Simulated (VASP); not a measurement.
# GW on CdTe

Aim: the quasiparticle gap of CdTe, and what it costs to get it. The cell is of the zinc-blende type, one of the forms listed for this formula. The start is a cell from a database of measured crystal structures.

Method: LDA; plane waves and PAW (Te_GW, Cd_sv_GW), in the first sound run; inputs show where later runs differ, in VASP 6.6.1.

This is a report of a sequence of runs, with most program output left out.

The database entry behind the starting cell differs from later determinations by our own check (an axis about 1.1 % short against later determinations), so it need not match the best structure at ambient conditions.

## Step 1: Set-up

It takes space group F-43m (No. 216, cubic). Conventional cell: a = 6.410 Å, b = 6.410 Å, c = 6.410 Å, α = 90.00°, β = 90.00°, γ = 90.00°. Nearest to Te lie 4 Cd at 2.78 Å. Cd has 4 Te at 2.78 Å nearest. Farther neighbours and most contacts between anions are not listed.

Coordinates:

```xyz
2
Lattice="0.0000 3.2050 3.2050 3.2050 0.0000 3.2050 3.2050 3.2050 0.0000" Properties=species:S:1:pos:R:3 pbc="T T T"
Te    4.8075    4.8075    4.8075
Cd    0.0000    0.0000    0.0000
```

## Step 2: Empty bands

ALGO = Exact makes the empty bands from the converged ground state in one step. LOPTICS writes the k-derivatives of the orbitals (WAVEDER), which give the long-wavelength limit of the screening.

Contents of INCAR:

```
SYSTEM = CdTe
PREC = Accurate
ENCUT = 380
ISMEAR = 0
SIGMA = 0.01
LREAL = .FALSE.
GGA = CA
NBANDS = 56
ALGO = Exact
NELM = 1
LWAVE = .TRUE.
LCHARG = .FALSE.
LOPTICS = .TRUE.
NEDOS = 1000
CSHIFT = 0.1
```

Contents of POSCAR:

```
CdTe
1.0
    0.0000000000      3.2050000000      3.2050000000
    3.2050000000      0.0000000000      3.2050000000
    3.2050000000      3.2050000000      0.0000000000
Te Cd
1 1
Direct
    0.7500000000      0.7500000000      0.7500000000
    0.0000000000      0.0000000000      0.0000000000
```

Contents of KPOINTS:

```
Automatic mesh
0
Gamma
6 6 6
0 0 0
```

Potentials, in the order of the species: Te_GW and Cd_sv_GW (LDA family, release 64).

Run with:

```console
> mpirun -np 4 vasp_std
```

Run time: 19 s. Hardware: 4 MPI ranks of Intel Xeon 6975P-C (Granite Rapids), shared host; peak memory 1 GiB.

The gap is read on the k-mesh alone, so it is an upper bound where the band edges lie off the mesh.

Numbers from this step:

```
gap on the k-mesh              : 0.6414 eV
least direct gap on the k-mesh : 0.6414 eV
```

WAVECAR now holds 56 bands for 26 electrons. Its independent-particle dielectric tensor has xx, yy, zz = 17.9, 17.9, 17.9 on this mesh, which isn't tested for convergence in mesh or bands and lacks local fields.

## Step 3: G0W0, bands in the sums 56

This step: G0W0 on LDA; plane waves and PAW (Te_GW, Cd_sv_GW) (VASP 6.6.1).

G0W0 keeps orbitals and screening fixed and shifts each of the lowest NBANDSGW levels once.

Contents of INCAR:

```
SYSTEM = CdTe
PREC = Accurate
ENCUT = 380
ISMEAR = 0
SIGMA = 0.01
LREAL = .FALSE.
GGA = CA
NBANDS = 56
ALGO = EVGW0
NELMGW = 1
ENCUTGW = 180
NOMEGA = 48
PRECFOCK = Fast
NBANDSGW = 24
LWAVE = .FALSE.
LCHARG = .FALSE.
```

POSCAR is that of step 2.

KPOINTS is that of step 2.

Run with:

```console
> mpirun -np 4 vasp_std
```

It took 9.2 min on 4 MPI ranks; peak memory 1.9 GiB; 36 min of CPU time.

Numbers from this step:

```yaml
quasiparticle_gap_on_the_mesh: 1.985 eV
smallest_direct_quasiparticle_gap_on_the_mesh: 1.985 eV
gap_of_the_starting_orbitals_on_the_mesh: 0.6414 eV
```

GW takes the gap from 0.641 to 1.985 eV. Spin-orbit coupling is left out. The value holds for 56 bands, ENCUTGW = 180 eV and this mesh, and isn't shown to be converged in them. VASP warns that the automatic setting of its frequency mesh failed and advises more k points, so the value is in doubt.

## Step 4: Empty bands

This step: LDA; plane waves and PAW (Te_GW, Cd_sv_GW) (VASP 6.6.1).

The empty bands are made again, for the run that follows.

Contents of INCAR:

```
SYSTEM = CdTe
PREC = Accurate
ENCUT = 380
ISMEAR = 0
SIGMA = 0.01
LREAL = .FALSE.
GGA = CA
NBANDS = 112
ALGO = Exact
NELM = 1
LWAVE = .TRUE.
LCHARG = .FALSE.
LOPTICS = .TRUE.
NEDOS = 1000
CSHIFT = 0.1
```

POSCAR is that of step 3.

KPOINTS is that of step 3.

Run with:

```console
> mpirun -np 4 vasp_std
```

Run time: 18 s. Hardware: 4 MPI ranks; peak memory 1.1 GiB; 69 s of CPU time.

WAVECAR now holds 112 bands for 26 electrons.

## Step 5: G0W0, bands in the sums 112

This step: G0W0 on LDA; plane waves and PAW (Te_GW, Cd_sv_GW) (VASP 6.6.1).

The sums now run over 112 bands at the same response cutoff.

Contents of INCAR:

```
SYSTEM = CdTe
PREC = Accurate
ENCUT = 380
ISMEAR = 0
SIGMA = 0.01
LREAL = .FALSE.
GGA = CA
NBANDS = 112
ALGO = EVGW0
NELMGW = 1
ENCUTGW = 180
NOMEGA = 48
PRECFOCK = Fast
NBANDSGW = 24
LWAVE = .FALSE.
LCHARG = .FALSE.
```

POSCAR is that of step 4.

KPOINTS is that of step 4.

Run with:

```console
> mpirun -np 4 vasp_std
```

The job ended after 16 min (4 MPI ranks; peak memory 2.1 GiB; 62 min of CPU time).

The gap is now 1.957 eV, -28 meV against the GW run before. Spin-orbit coupling is left out. VASP warns that the automatic setting of its frequency mesh failed and advises more k points, so the value is in doubt.

## Step 6: Empty bands

This step: LDA; plane waves and PAW (Te_GW, Cd_sv_GW) (VASP 6.6.1).

Contents of INCAR:

```
SYSTEM = CdTe
PREC = Accurate
ENCUT = 380
ISMEAR = 0
SIGMA = 0.01
LREAL = .FALSE.
GGA = CA
NBANDS = 220
ALGO = Exact
NELM = 1
LWAVE = .TRUE.
LCHARG = .FALSE.
LOPTICS = .TRUE.
NEDOS = 1000
CSHIFT = 0.1
```

POSCAR is that of step 5.

KPOINTS is that of step 5.

Run with:

```console
> mpirun -np 4 vasp_std
```

Run time: 17 s. Hardware: 4 MPI ranks; peak memory 1.1 GiB.

WAVECAR now holds 220 bands for 26 electrons.

## Step 7: G0W0, bands in the sums 220

This step: G0W0 on LDA; plane waves and PAW (Te_GW, Cd_sv_GW) (VASP 6.6.1).

The sums now run over 220 bands at the same response cutoff.

Contents of INCAR:

```
SYSTEM = CdTe
PREC = Accurate
ENCUT = 380
ISMEAR = 0
SIGMA = 0.01
LREAL = .FALSE.
GGA = CA
NBANDS = 220
ALGO = EVGW0
NELMGW = 1
ENCUTGW = 180
NOMEGA = 48
PRECFOCK = Fast
NBANDSGW = 24
LWAVE = .FALSE.
LCHARG = .FALSE.
```

POSCAR is that of step 6.

KPOINTS is that of step 6.

Run with:

```console
> mpirun -np 4 vasp_std
```

It took 25 min on 4 MPI ranks; peak memory 2.7 GiB; 1.6 h of CPU time.

The gap is now 1.954 eV, -3 meV against the GW run before. Spin-orbit coupling is left out. VASP warns that the automatic setting of its frequency mesh failed and advises more k points, so the value is in doubt.

## Step 8: Empty bands

This step: LDA; plane waves and PAW (Te_GW, Cd_sv_GW) (VASP 6.6.1).

Contents of INCAR:

```
SYSTEM = CdTe
PREC = Accurate
ENCUT = 380
ISMEAR = 0
SIGMA = 0.01
LREAL = .FALSE.
GGA = CA
NBANDS = 364
ALGO = Exact
NELM = 1
LWAVE = .TRUE.
LCHARG = .FALSE.
LOPTICS = .TRUE.
NEDOS = 1000
CSHIFT = 0.1
```

POSCAR is that of step 7.

KPOINTS is that of step 7.

Run with:

```console
> mpirun -np 4 vasp_std
```

The job ended after 17 s (4 MPI ranks; peak memory 1.1 GiB).

WAVECAR now holds 364 bands for 26 electrons.

## Step 9: G0W0, bands in the sums 364

This step: G0W0 on LDA; plane waves and PAW (Te_GW, Cd_sv_GW) (VASP 6.6.1).

The sums now run over 364 bands at the same response cutoff.

Contents of INCAR:

```
SYSTEM = CdTe
PREC = Accurate
ENCUT = 380
ISMEAR = 0
SIGMA = 0.01
LREAL = .FALSE.
GGA = CA
NBANDS = 364
ALGO = EVGW0
NELMGW = 1
ENCUTGW = 180
NOMEGA = 48
PRECFOCK = Fast
NBANDSGW = 24
LWAVE = .FALSE.
LCHARG = .FALSE.
```

POSCAR is that of step 8.

KPOINTS is that of step 8.

Run with:

```console
> mpirun -np 4 vasp_std
```

Wall time 33 min (4 MPI ranks); peak memory 3.4 GiB; 2.2 h of CPU time.

The gap is now 1.946 eV, -8 meV against the GW run before. Spin-orbit coupling is left out. VASP warns that the automatic setting of its frequency mesh failed and advises more k points, so the value is in doubt.

## Step 10: G0W0, one more run, bands in the sums 364

A run with a slip in its input follows, to show how it looks in the output.

INCAR is that of step 9.

POSCAR is that of step 9.

KPOINTS is that of step 9.

Run with:

```console
> mpirun -np 4 vasp_std
```

Run time: 16 min. Hardware: 4 MPI ranks.

The run was cut off at its time limit.

The fault in the input: no derivatives of the orbitals. 

## Step 11: Summary

This step: GW series: G0W0 on LDA; plane waves and PAW (VASP 6.6.1).

This step runs nothing: it gathers the runs above.

Cost is wall time times ranks on a shared host, with the step that makes the empty bands. GW runs:

```csv
level,bands,ENCUTGW (eV),NOMEGA,k mesh,starting gap (eV),quasiparticle gap (eV),direct gap (eV),cost (core minutes)
G0W0,56,180,48,6x6x6,0.6414,1.985,1.985,38.17
G0W0,112,180,48,6x6x6,0.6414,1.956,1.956,63.23
G0W0,220,180,48,6x6x6,0.6414,1.954,1.954,100.2
G0W0,364,180,48,6x6x6,0.6414,1.946,1.946,132.2
```

## Step 12: Results

```yaml
g0w0_on_lda_364_bands_encutgw_180_ev_nomega_48_mesh_6x6x6: 0.641 → 1.946 eV
g0w0_on_lda_56_bands_encutgw_180_ev_nomega_48_mesh_6x6x6: 0.641 → 1.985 eV
```

In words: G0W0 gives a quasiparticle gap of 1.946 eV on the mesh, 1.30 eV over the LDA gap on the same mesh. The steps of the series move the gap by -28, -3, -8 meV; the last costs 1.3 times the one before. The last step lies within a tolerance of 30 meV, picked for this account, and the last two together move the gap by -10 meV. Response cutoff and mesh weren't varied, so the series can only reach this cutoff's value, and band edges off the mesh aren't seen. The exchange of the semicore shells in Cd_sv_GW enters in full, while their correlation needs a response cutoff well above 180 eV, so that run isn't converged and its gap can overshoot. Spin-orbit coupling is left out; with Te and Cd in the cell it can split or shift band edges, by an amount that depends on which atoms form them and isn't tested here. VASP warned that the automatic setting of its frequency mesh failed, and advised more k points, in all GW runs. Those values are in doubt. Not tabulated here, as repeats of values shown or as unfit to read for their mesh, reference level or band range: eps2 curves (empty bands); eps1 curves and static values (empty bands); gaps (empty bands). The run with no derivatives of the orbitals reached its time limit and gave no result.

## Correction: the frequency grid was too coarse

The log of the run of step 7 flags a fault:

```text
 -----------------------------------------------------------------------------
|                                                                             |
|           W    W    AA    RRRRR   N    N  II  N    N   GGGG   !!!           |
|           W    W   A  A   R    R  NN   N  II  NN   N  G    G  !!!           |
|           W    W  A    A  R    R  N N  N  II  N N  N  G       !!!           |
|           W WW W  AAAAAA  RRRRR   N  N N  II  N  N N  G  GGG   !            |
|           WW  WW  A    A  R   R   N   NN  II  N   NN  G    G                |
|           W    W  A    A  R    R  N    N  II  N    N   GGGG   !!!           |
|                                                                             |
|     Automatic setting of frequency mesh for GW failed. Frequency mesh       |
|     properly not suitable for determining QP energies. Consider             |
|     increasing number of kpoints.                                           |
|                                                                             |
 -----------------------------------------------------------------------------
```

The input set NOMEGA = 48 and nothing else about the grid, which reaches 242 eV with a spacing of 1.34 eV near 10 eV. Its first step, 1.47 eV, is too large beside a starting gap of 0.64 eV. The warning suggests more k points, but the grid itself can be refined on the same mesh. A coarse grid also brings a wide broadening, because the default CSHIFT goes as OMEGAMAX/NOMEGA, and that shifts the quasiparticle levels.

The cure is more frequencies, with the end of the grid's dense part (OMEGAMAX) set by hand. CSHIFT is fixed as well, or the broadening would change with every grid. After a fresh ground state and empty bands, the GW step runs with these changes:

```diff
-NOMEGA = 48
+NOMEGA = 384
+MAXMEM = 1400
+OMEGAMAX = 30
+CSHIFT = 0.2
```

MAXMEM only caps each rank's memory. Started by `mpirun -np 11 vasp_std`, it gives these band edges in OUTCAR:

```text
 k-point   1 :       0.0000    0.0000    0.0000
  band No.  KS-energies  QP-energies   sigma(KS)   V_xc(KS)     V^pw_x(r,r')   Z            occupation Imag(sigma)
    ...
     13       3.5983       3.2005     -13.2242     -12.6868     -14.2517       0.7402       2.0000       0.0359
     14       4.2397       4.7028     -10.4262     -11.0284      -6.9633       0.7689       0.0000      -0.0787
```

One finer run alone wouldn't show convergence, so it is part of a series:

| run | NOMEGA | OMEGAMAX (eV) | CSHIFT (eV) | spacing near 10 eV (eV) | grid warning | gap (eV) | wall time |
| --- | --- | --- | --- | --- | --- | --- | --- |
| first run | 48 | default | default | 1.34 | yes | 1.954 | 25 min |
| the same again | 48 | default | default | 1.34 | yes | 1.954 | 14 min |
| test | 192 | 30 | 0.4 | 0.24 | no | 1.563 | 16 min |
| test | 192 | 30 | 0.2 | 0.24 | no | 1.514 | 15 min |
| rerun | 384 | 30 | 0.2 | 0.15 | no | 1.502 | 17 min |
| test | 384 | 30 | 0.1 | 0.15 | no | 1.470 | 16 min |

Doubling the grid from 192 to 384 points moves the gap by 12 meV, and the warning is gone. Halving the broadening from 0.4 to 0.2 eV moves it by 49 meV, and halving it again by 33 meV. So the frequency integration is still uncertain by about 0.08 eV. Differences are taken before rounding. The first run was on 4 MPI ranks of Intel Xeon 6975P-C (Granite Rapids), shared host. The new runs used another build of VASP 6.6.1, on 11 MPI ranks of AMD EPYC (Zen 4) in a virtual machine, shared host.

Each of these GW runs was repeated in this way:

| run | first gap (eV) | rerun (eV) | change (eV) | NOMEGA | last doubling (eV) | wall time, on various hosts |
| --- | --- | --- | --- | --- | --- | --- |
| G0W0 on LDA, 56 bands (step 3) | 1.985 | 1.542 | -0.442 | 48 → 384 | -0.005 | 9.2 min (4 ranks) → 6.6 min (8 ranks) |
| G0W0 on LDA, 112 bands (step 5) | 1.957 | 1.517 | -0.440 | 48 → 384 | -0.010 | 16 min (4 ranks) → 8.2 min (16 ranks) |
| G0W0 on LDA, 220 bands (step 7) | 1.954 | 1.502 | -0.452 | 48 → 384 | -0.012 | 25 min (4 ranks) → 17 min (11 ranks) |
| G0W0 on LDA, 364 bands (step 9) | 1.946 | 1.511 | -0.435 | 48 → 3072 | -0.001 | 33 min (4 ranks) → 60 min (28 ranks) |

The coarse grids put every gap too high, by 0.44 to 0.45 eV. The reruns' values replace them. Differences between these gaps change by up to 0.016 eV. Any other number above that rests on the quasiparticle levels is still that of the coarse grid. Convergence in the bands, the response cutoff and the k mesh is a separate matter, which this test doesn't settle.

[Lines on the potential files, build, host, timing and source positions are cut from VASP's logs without a mark.]

[Logs are printed without paths, hosts, clocks, repeated set-up lines and the standing remarks that a program may print on its own settings, such as how far it seeks lower states.]

[Hosts, paths, dates, database ids (printed as entryN), source tags and the programs' standing remarks are cut or masked in the printed files.]

[Pressures printed for these runs are not shown converged in the cutoff: they can be off by several GPa and have the wrong sign.]

[In band tables of VASP the shares of atoms and orbitals are scaled to a sum of 1 inside the atoms' spheres.]
